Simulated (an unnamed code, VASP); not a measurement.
# WS2 (Tungstenite) in two plane-wave programs

Aim: how closely do two programs agree when they are given the same cell, functional and k mesh? The cell is taken from a series of runs on this material, whose earlier steps may have relaxed, scaled, displaced or heated it; both programs get it as it stands.

Program: the unnamed code. Level of theory: plane waves, with VASP 6.6.1 beside it; HSE06 form with 10 % exact exchange, screening 0.2078 1/A with an exact-exchange share of 0.1. Results are calculated unless marked as measured.

### Step 1. Starting point

It takes space group P6_3/mmc (No. 194, hexagonal). The conventional cell has a = 3.180 Å, b = 3.180 Å, c = 12.500 Å, α = 90.00°, β = 90.00°, γ = 120.00°. W has 6 S at 2.41 Å nearest. Nearest to S lie 3 W at 2.41 Å. Farther neighbours and most contacts between anions are not listed.

Structure file:

```cif
data_structure
_symmetry_space_group_name_H-M 'P6_3/mmc'
_symmetry_Int_Tables_number 194
_cell_length_a 3.1800
_cell_length_b 3.1800
_cell_length_c 12.5000
_cell_angle_alpha 90.000
_cell_angle_beta 90.000
_cell_angle_gamma 120.000
_cell_volume 109.47
loop_
_atom_site_label
_atom_site_type_symbol
_atom_site_symmetry_multiplicity
_atom_site_Wyckoff_symbol
_atom_site_fract_x
_atom_site_fract_y
_atom_site_fract_z
_atom_site_occupancy
W1 W 2 c 0.33333 0.66667 0.25000 1
S1 S 4 f 0.33333 0.66667 0.62500 1
```

### Step 2. VASP: G0W0 gap, HSE06 form with 10 % exact exchange, screening 0.2078 1/A with an exact-exchange share of 0.1

Quasiparticle shifts depend on high empty states and on the cores, so they are the hardest test of two PAW sets.

Lines of VASP's logs that name or quote its potential files are left out.

The run reads the wave functions of an earlier VASP run, which isn't shown here.

INCAR reads:

```
SYSTEM = WS2
PREC = Accurate
ENCUT = 340
ISMEAR = 0
SIGMA = 0.01
LREAL = .FALSE.
LHFCALC = .TRUE.
AEXX = 0.1
GGA = PE
HFSCREEN = 0.2078
LASPH = .TRUE.
NBANDS = 488
PRECFOCK = Fast
ALGO = EVGW0
NELMGW = 1
ENCUTGW = 150
NOMEGA = 64
NBANDSGW = 40
LWAVE = .FALSE.
LCHARG = .FALSE.
```

POSCAR reads:

```
WS2
1.0
    3.1800000000      0.0000000000      0.0000000000
   -1.5900000000      2.7539607840      0.0000000000
    0.0000000000      0.0000000000     12.5000000000
W S
2 4
Direct
    0.3333333333      0.6666666667      0.2500000000
    0.6666666667      0.3333333333      0.7500000000
    0.3333333333      0.6666666667      0.6250000000
    0.6666666667      0.3333333333      0.1250000000
    0.3333333333      0.6666666667      0.8750000000
    0.6666666667      0.3333333333      0.3750000000
```

KPOINTS reads:

```
Automatic mesh
0
Gamma
6 6 2
0 0 0
```

The projector-augmented-wave data sets are W_sv_GW and S_GW (PBE family, release 64).

Launch:

```console
mpirun -np 8 vasp_std
```

Numbers of over 12 decimals in the logs are rounded to 6 here.

Log:

```text
[banner, memory and clock lines left out]
running    8 mpi-ranks, on    1 nodes
 distrk:  each k-point on    8 cores,    1 groups
 distr:  one band on    1 cores,    8 groups

 POSCAR found type information on POSCAR W S
 POSCAR found :  2 types and       6 ions
|                                                                             |
|           W    W    AA    RRRRR   N    N  II  N    N   GGGG   !!!           |
|           W    W   A  A   R    R  NN   N  II  NN   N  G    G  !!!           |
|           W    W  A    A  R    R  N N  N  II  N N  N  G       !!!           |
|           W WW W  AAAAAA  RRRRR   N  N N  II  N  N N  G  GGG   !            |
|           WW  WW  A    A  R   R   N   NN  II  N   NN  G    G                |
|           W    W  A    A  R    R  N    N  II  N    N   GGGG   !!!           |
|                                                                             |
|     For optimal performance we recommend to set                             |
|       NCORE = 2 up to number-of-cores-per-socket                            |
|     NCORE specifies how many cores store one orbital (NPAR=cpu/NCORE).      |
|     This setting can greatly improve the performance of VASP for DFT.       |
|     The default, NCORE=1 might be grossly inefficient on modern             |
|     multi-core architectures or massively parallel machines. Do your [...]  |
|     Unfortunately you need to use the default for GW and RPA                |
|     calculations (for HF NCORE is supported but not extensively tested      |
|     yet).                                                                   |
|                                                                             |

|                                                                             |
|           W    W    AA    RRRRR   N    N  II  N    N   GGGG   !!!           |
|           W    W   A  A   R    R  NN   N  II  NN   N  G    G  !!!           |
|           W    W  A    A  R    R  N N  N  II  N N  N  G       !!!           |
|           W WW W  AAAAAA  RRRRR   N  N N  II  N  N N  G  GGG   !            |
|           WW  WW  A    A  R   R   N   NN  II  N   NN  G    G                |
|           W    W  A    A  R    R  N    N  II  N    N   GGGG   !!!           |
|                                                                             |
|     The default for ENCUTGWSOFT is different in this version of VASP.       |
|     please manually set ENCUTGWSOFT =150 in the INCAR file.                 |
|                                                                             |

 LDA part: xc-table for (Slater+PW92), standard interpolation
 found WAVECAR, reading the header
 POSCAR, INCAR and KPOINTS ok, starting setup
 FFT: planning ... GRIDC
 FFT: planning ... GRID_SOFT
 FFT: planning ... GRID
 reading WAVECAR
 the WAVECAR file was read successfully
 initial charge from wavefunction

 The Fermi energy was updated, please check that it is located mid-gap
 values below the HOMO (VB) or above the LUMO (CB) will cause erroneous energies
 E-fermi :   7.9821

 calculate exact exchange contribution
 the WAVEDER file was read successfully
|                                                                             |
|           W    W    AA    RRRRR   N    N  II  N    N   GGGG   !!!           |
|           W    W   A  A   R    R  NN   N  II  NN   N  G    G  !!!           |
|           W    W  A    A  R    R  N N  N  II  N N  N  G       !!!           |
|           W WW W  AAAAAA  RRRRR   N  N N  II  N  N N  G  GGG   !            |
|           WW  WW  A    A  R   R   N   NN  II  N   NN  G    G                |
|           W    W  A    A  R    R  N    N  II  N    N   GGGG   !!!           |
|                                                                             |
|     Automatic setting of frequency mesh for GW failed. Frequency mesh       |
|     properly not suitable for determining QP energies. Consider             |
|     increasing number of kpoints.                                           |
|                                                                             |

energies w=
    0.000    0.000    0.836    0.000    1.669    0.000    2.499    0.000
    3.324    0.000    4.142    0.000    4.952    0.000    5.753    0.000
    6.543    0.000    7.324    0.000    8.093    0.000    8.853    0.000
    9.601    0.000   10.340    0.000   11.070    0.000   11.791    0.000
   12.504    0.000   13.211    0.000   13.913    0.000   14.610    0.000
   15.304    0.000   15.997    0.000   16.690    0.000   17.384    0.000
   18.082    0.000   18.784    0.000   19.493    0.000   20.211    0.000
   20.940    0.000   21.682    0.000   22.439    0.000   23.215    0.000
   24.012    0.000   24.832    0.000   25.682    0.000   26.562    0.000
   27.479    0.000   28.438    0.000   29.444    0.000   30.503    0.000
   31.623    0.000   32.813    0.000   34.083    0.000   35.445    0.000
   36.913    0.000   38.504    0.000   40.238    0.000   42.138    0.000
   44.236    0.000   46.568    0.000   49.181    0.000   52.132    0.000
   55.498    0.000   59.375    0.000   63.897    0.000   69.239    0.000
   75.652    0.000   83.493    0.000   93.297    0.000  105.898    0.000
  122.676    0.000  146.089    0.000  180.983    0.000  238.418    0.000
 responsefunction array rank=     480
 LDA part: xc-table for (Slater+PW92), standard interpolation

 allocating   8 responsefunctions rank=   480
 shmem allocating  64 responsefunctions rank=   480
 response function shared by NCSHMEM nodes    1
 Doing            8  frequencies on each core in blocks of           64
NQ=   1    0.0000    0.0000    0.0000,
|.........|.........|.........|.........|.........|.........|.........|.........
 performed       2276000 updates of chi_q(r,r)
 total number of BLAS operations       3903.72 Gflops
NQ=   2    0.1667    0.0000    0.0000,
|.........|.........|.........|.........|.........|.........|.........|.........
 performed       6348000 updates of chi_q(r,r)
 total number of BLAS operations      10412.91 Gflops
NQ=   3    0.3333    0.0000    0.0000,
|.........|.........|.........|.........|.........|.........|.........|.........
 performed      10420000 updates of chi_q(r,r)
 total number of BLAS operations      17306.21 Gflops
NQ=   4    0.5000    0.0000    0.0000,
|.........|.........|.........|.........|.........|.........|.........|.........
 performed      13477000 updates of chi_q(r,r)
 total number of BLAS operations      22258.69 Gflops
NQ=   5    0.1667    0.1667    0.0000,
|.........|.........|.........|.........|.........|.........|.........|.........
 performed      17549000 updates of chi_q(r,r)
 total number of BLAS operations      28826.25 Gflops
NQ=   6    0.3333    0.1667    0.0000,
|.........|.........|.........|.........|.........|.........|.........|.........
 performed      22089000 updates of chi_q(r,r)
 total number of BLAS operations      36445.90 Gflops
NQ=   7    0.3333    0.3333    0.0000,
|.........|.........|.........|.........|.........|.........|.........|.........
 performed      24755000 updates of chi_q(r,r)
 total number of BLAS operations      41299.89 Gflops
NQ=   8    0.0000    0.0000    0.5000,
|.........|.........|.........|.........|.........|.........|.........|.........
 performed      27031000 updates of chi_q(r,r)
 total number of BLAS operations      45288.38 Gflops
NQ=   9    0.1667    0.0000    0.5000,
|.........|.........|.........|.........|.........|.........|.........|.........
 performed      31103000 updates of chi_q(r,r)
 total number of BLAS operations      51826.72 Gflops
NQ=  10    0.3333    0.0000    0.5000,
|.........|.........|.........|.........|.........|.........|.........|.........
 performed      35175000 updates of chi_q(r,r)
 total number of BLAS operations      58780.09 Gflops
NQ=  11    0.5000    0.0000    0.5000,
|.........|.........|.........|.........|.........|.........|.........|.........
 performed      38232000 updates of chi_q(r,r)
 total number of BLAS operations      63776.69 Gflops
NQ=  12    0.1667    0.1667    0.5000,
|.........|.........|.........|.........|.........|.........|.........|.........
 performed      42304000 updates of chi_q(r,r)
 total number of BLAS operations      70141.07 Gflops
NQ=  13    0.3333    0.1667    0.5000,
|.........|.........|.........|.........|.........|.........|.........|.........
 performed      46844000 updates of chi_q(r,r)
 total number of BLAS operations      77961.67 Gflops
NQ=  14    0.3333    0.3333    0.5000,
|.........|.........|.........|.........|.........|.........|.........|.........
 performed      49510000 updates of chi_q(r,r)
 total number of BLAS operations      82397.67 Gflops
 resolving degeneracies of screened two electron integrals

 calculate QP shifts <psi_nk| G(iteration)W_0 |psi_nk>: iteration 1
 entering main loop
```

Parts of OUTCAR (step 2):

```text
ion  position               nearest neighbor table
   1  0.333  0.667  0.250-   4 2.41   6 2.41   4 2.41   6 2.41   4 2.41   6 2.41
   2  0.667  0.333  0.750-   3 2.41   5 2.41   3 2.41   5 2.41   3 2.41   5 2.41
   3  0.333  0.667  0.625-   2 2.41   2 2.41   2 2.41
   4  0.667  0.333  0.125-   1 2.41   1 2.41   1 2.41
   5  0.333  0.667  0.875-   2 2.41   2 2.41   2 2.41
   6  0.667  0.333  0.375-   1 2.41   1 2.41   1 2.41

  LATTYP: Found a hexagonal cell.
 ALAT       =     3.1800000000
 C/A-ratio  =     3.9308176101

 Subroutine GETGRP returns: Found 24 space group operations
 (whereof 12 operations were pure point group operations)

The static configuration has the point symmetry D_3d.
 The point group associated with its full space group is D_6h.

 Found     14 irreducible k-points:

   k-points           NKPTS =     14   k-points in BZ     NKDIM =     72   number of bands    NBANDS=    488

   dimension x,y,z NGX =    20 NGY =   20 NGZ =   80
   dimension x,y,z NGXF=    40 NGYF=   40 NGZF=  160

   ENCUT  =  340.0 eV  24.99 Ry    5.00 a.u.   4.78  4.78 18.79*2*pi/ulx,y,z

   NELECT =      52.0000    total number of electrons

  energy-cutoff  :      340.00
  volume of cell :      109.47
      direct lattice vectors                 reciprocal lattice vectors
     3.180000000  0.000000000  0.000000000     0.314465409  0.181556688  0.000000000
    -1.590000000  2.753960784  0.000000000     0.000000000  0.363113377  0.000000000
     0.000000000  0.000000000 12.500000000     0.000000000  0.000000000  0.080000000

 k-points in reciprocal lattice and weights: Automatic mesh
   0.00000000  0.00000000  0.00000000       0.014
   0.16666667  0.00000000  0.00000000       0.083
   0.33333333  0.00000000  0.00000000       0.083
   0.50000000  0.00000000  0.00000000       0.042
   0.16666667  0.16666667  0.00000000       0.083
   0.33333333  0.16666667  0.00000000       0.167
   0.33333333  0.33333333  0.00000000       0.028
   0.00000000  0.00000000  0.50000000       0.014
   0.16666667  0.00000000  0.50000000       0.083
[...]
0.33333333  0.16666667  0.50000000       0.167
   0.33333333  0.33333333  0.50000000       0.028

 E-fermi :   7.9821

 QP shifts <psi_nk| G(iteration)W_0 |psi_nk>: iteration 1
 for sc-GW calculations column KS-energies equals QP-energies in previous step
 and V_xc(KS)=  KS-energies - (<T + V_ion + V_H > + <T+V_H+V_ion>^1  + <V_x>^1)
 k-point   1 :       0.0000    0.0000    0.0000
  band No.  KS-energies  QP-energies   sigma(KS)   V_xc(KS)     V^pw_x(r,r')   Z            occupation Imag(sigma)
    ...
     23       4.9863       4.7092     -15.7192     -15.3597     -17.1562       0.7710       2.0000       0.1972
     24       5.6639       5.2354     -14.5083     -13.9534     -16.3472       0.7722       2.0000       0.2176
     25       6.2271       5.9883     -14.4860     -14.1776     -15.2886       0.7742       2.0000       0.1564
     26       7.3557       7.1704     -15.5206     -15.2810     -15.9079       0.7730       2.0000       0.1026
     27       9.8698      10.1799     -14.3476     -14.7477     -10.2266       0.7749       0.0000      -0.2476
     28       9.8698      10.1799     -14.3476     -14.7477     -10.2266       0.7749       0.0000      -0.2476
     29       9.8782      10.1825     -14.2813     -14.6740     -10.1496       0.7749       0.0000      -0.2483
     30       9.8782      10.1825     -14.2813     -14.6740     -10.1496       0.7749       0.0000      -0.2483
    ...

 k-point   2 :       0.1667    0.0000    0.0000
  band No.  KS-energies  QP-energies   sigma(KS)   V_xc(KS)     V^pw_x(r,r')   Z            occupation Imag(sigma)
    ...
     23       4.9058       4.4979     -14.3950     -13.8662     -16.2839       0.7714       2.0000       0.2311
     24       5.7507       5.3396     -14.5370     -14.0045     -16.3453       0.7718       2.0000       0.2111
     25       6.1300       5.9146     -14.8524     -14.5735     -15.7647       0.7723       2.0000       0.1647
     26       6.5138       6.3100     -15.1557     -14.8917     -15.9065       0.7720       2.0000       0.1424
     27       9.1594       9.3516     -13.7560     -14.0033      -9.9227       0.7771       0.0000      -0.2276
     28       9.5892       9.8337     -14.4226     -14.7400     -10.5358       0.7703       0.0000      -0.2452
     29       9.7283      10.0336     -14.2280     -14.6188      -9.9966       0.7813       0.0000      -0.2475
     30       9.7900      10.0421     -14.6175     -14.9458     -10.6127       0.7678       0.0000      -0.2608
    ...

 k-point   3 :       0.3333    0.0000    0.0000
  band No.  KS-energies  QP-energies   sigma(KS)   V_xc(KS)     V^pw_x(r,r')   Z            occupation Imag(sigma)
    ...
     23       4.9460       4.5349     -14.5624     -14.0246     -16.6341       0.7645       2.0000       0.2527
     24       4.9920       4.6596     -15.0827     -14.6513     -16.8894       0.7706       2.0000       0.2251
     25       5.2998       5.0574     -14.3971     -14.0841     -15.6219       0.7743       2.0000       0.2073
     26       5.5464       5.3188     -14.7000     -14.4058     -15.8803       0.7735       2.0000       0.1954
     27       9.2701       9.4887     -14.0906     -14.3724     -10.0615       0.7757       0.0000      -0.2465
     28       9.4574       9.7537     -15.2102     -15.5959     -11.0617       0.7682       0.0000      -0.2599
     29       9.5973       9.8959     -15.3413     -15.7313     -11.1366       0.7658       0.0000      -0.2689
     30      10.0041      10.2688     -14.8150     -15.1596     -10.5441       0.7682       0.0000      -0.2907
    ...

 k-point   4 :       0.5000    0.0000    0.0000
  band No.  KS-energies  QP-energies   sigma(KS)   V_xc(KS)     V^pw_x(r,r')   Z            occupation Imag(sigma)
    ...
     23       5.2178       4.8378     -14.6623     -14.1703     -16.4784       0.7726       2.0000       0.2171
     24       5.3830       5.0137     -14.8128     -14.3354     -16.5668       0.7735       2.0000       0.2090
     25       5.5937       5.2704     -13.9686     -13.5544     -15.2695       0.7804       2.0000       0.1911
     26       5.7626       5.4823     -14.3678     -14.0074     -15.5734       0.7778       2.0000       0.1834
     27       9.8080      10.1496     -16.1622     -16.6113     -11.6446       0.7607       0.0000      -0.3004
     28       9.8479      10.1884     -16.1826     -16.6307     -11.6420       0.7600       0.0000      -0.3040
     29      10.1778      10.4487     -15.2098     -15.5640     -10.6650       0.7649       0.0000      -0.3241
     30      10.3999      10.6959     -15.8995     -16.2885     -11.2015       0.7608       0.0000      -0.3484
    ...

[... 4 further parts left out ...]
```

This run has no spin polarisation, so a moment on W, if there is one, isn't seen.

### Rerun on a finer frequency grid

The log of VASP's run of step 2 holds a warning that should have been acted on:

```text
 -----------------------------------------------------------------------------
|                                                                             |
|           W    W    AA    RRRRR   N    N  II  N    N   GGGG   !!!           |
|           W    W   A  A   R    R  NN   N  II  NN   N  G    G  !!!           |
|           W    W  A    A  R    R  N N  N  II  N N  N  G       !!!           |
|           W WW W  AAAAAA  RRRRR   N  N N  II  N  N N  G  GGG   !            |
|           WW  WW  A    A  R   R   N   NN  II  N   NN  G    G                |
|           W    W  A    A  R    R  N    N  II  N    N   GGGG   !!!           |
|                                                                             |
|     Automatic setting of frequency mesh for GW failed. Frequency mesh       |
|     properly not suitable for determining QP energies. Consider             |
|     increasing number of kpoints.                                           |
|                                                                             |
 -----------------------------------------------------------------------------
```

NOMEGA = 64 has to cover frequencies up to 238 eV, and near 10 eV its points are 0.74 eV apart. Its first step, 0.84 eV, is too large beside a starting gap of 1.25 eV. The warning suggests more k points, but the grid itself can be refined on the same mesh. Unless CSHIFT is set, fewer frequencies also mean a wider broadening of the response, and a wide broadening shifts the quasiparticle levels.

The cure is more frequencies, with the end of the grid's dense part (OMEGAMAX) set by hand. CSHIFT is fixed as well, or the broadening would change with every grid. After a fresh ground state and empty bands, the GW step runs with these changes:

```diff
-NOMEGA = 64
+NOMEGA = 384
+MAXMEM = 1400
+OMEGAMAX = 30
+CSHIFT = 0.2
```

MAXMEM only caps each rank's memory. Started by `mpirun -np 8 vasp_std`, it gives these band edges in OUTCAR:

```text
 k-point   1 :       0.0000    0.0000    0.0000
  band No.  KS-energies  QP-energies   sigma(KS)   V_xc(KS)     V^pw_x(r,r')   Z            occupation Imag(sigma)
    ...
     26       7.3557       7.1935     -15.4925     -15.2810     -15.9079       0.7668       2.0000       0.0029
    ...
 k-point   5 :       0.1667    0.1667    0.0000
  band No.  KS-energies  QP-energies   sigma(KS)   V_xc(KS)     V^pw_x(r,r')   Z            occupation Imag(sigma)
    ...
     27       8.6085       8.7192     -13.5625     -13.7048      -9.8183       0.7773       0.0000      -0.0442
```

All runs of the test:

| run | NOMEGA | OMEGAMAX (eV) | CSHIFT (eV) | spacing near 10 eV (eV) | grid warning | gap (eV) |
| --- | --- | --- | --- | --- | --- | --- |
| first run | 64 | default | default | 0.74 | yes | 1.623 |
| the same again | 64 | default | default | 0.74 | yes | 1.623 |
| test | 192 | 30 | 0.4 | 0.30 | no | 1.538 |
| test | 192 | 30 | 0.2 | 0.30 | no | 1.530 |
| rerun | 384 | 30 | 0.2 | 0.15 | no | 1.526 |

Doubling the grid from 192 to 384 points moves the gap by 4 meV, and the warning is gone. Halving the broadening from 0.4 to 0.2 eV moves it by 8 meV. That leaves about 0.02 eV of doubt from the frequency integration. The first run was on 8 MPI ranks of AMD EPYC 9R14 (Zen 4), shared host. The new runs used another build of VASP 6.6.1, on 8 MPI ranks of AMD EPYC (Zen 3) in a virtual machine, shared host.

The quasiparticle gap on this mesh is 1.53 eV, not 1.62 eV: the first grid put it 0.10 eV (6 %) too high. The smallest direct gap goes from 2.38 to 2.29 eV. Anything else that rests on VASP's first quasiparticle levels still carries the first grid's error. Convergence in the bands, the response cutoff and the k mesh is a separate matter, which this test doesn't settle.

(Part 1 of 2 ends here.)

[Lines on the potential files, build, host, timing and source positions are cut from VASP's logs without a mark.]

[Logs are printed without paths, hosts, clocks, repeated set-up lines and the standing remarks that a program may print on its own settings, such as how far it seeks lower states.]

[Hosts, paths, dates, database ids (printed as entryN), source tags and the programs' standing remarks are cut or masked in the printed files.]
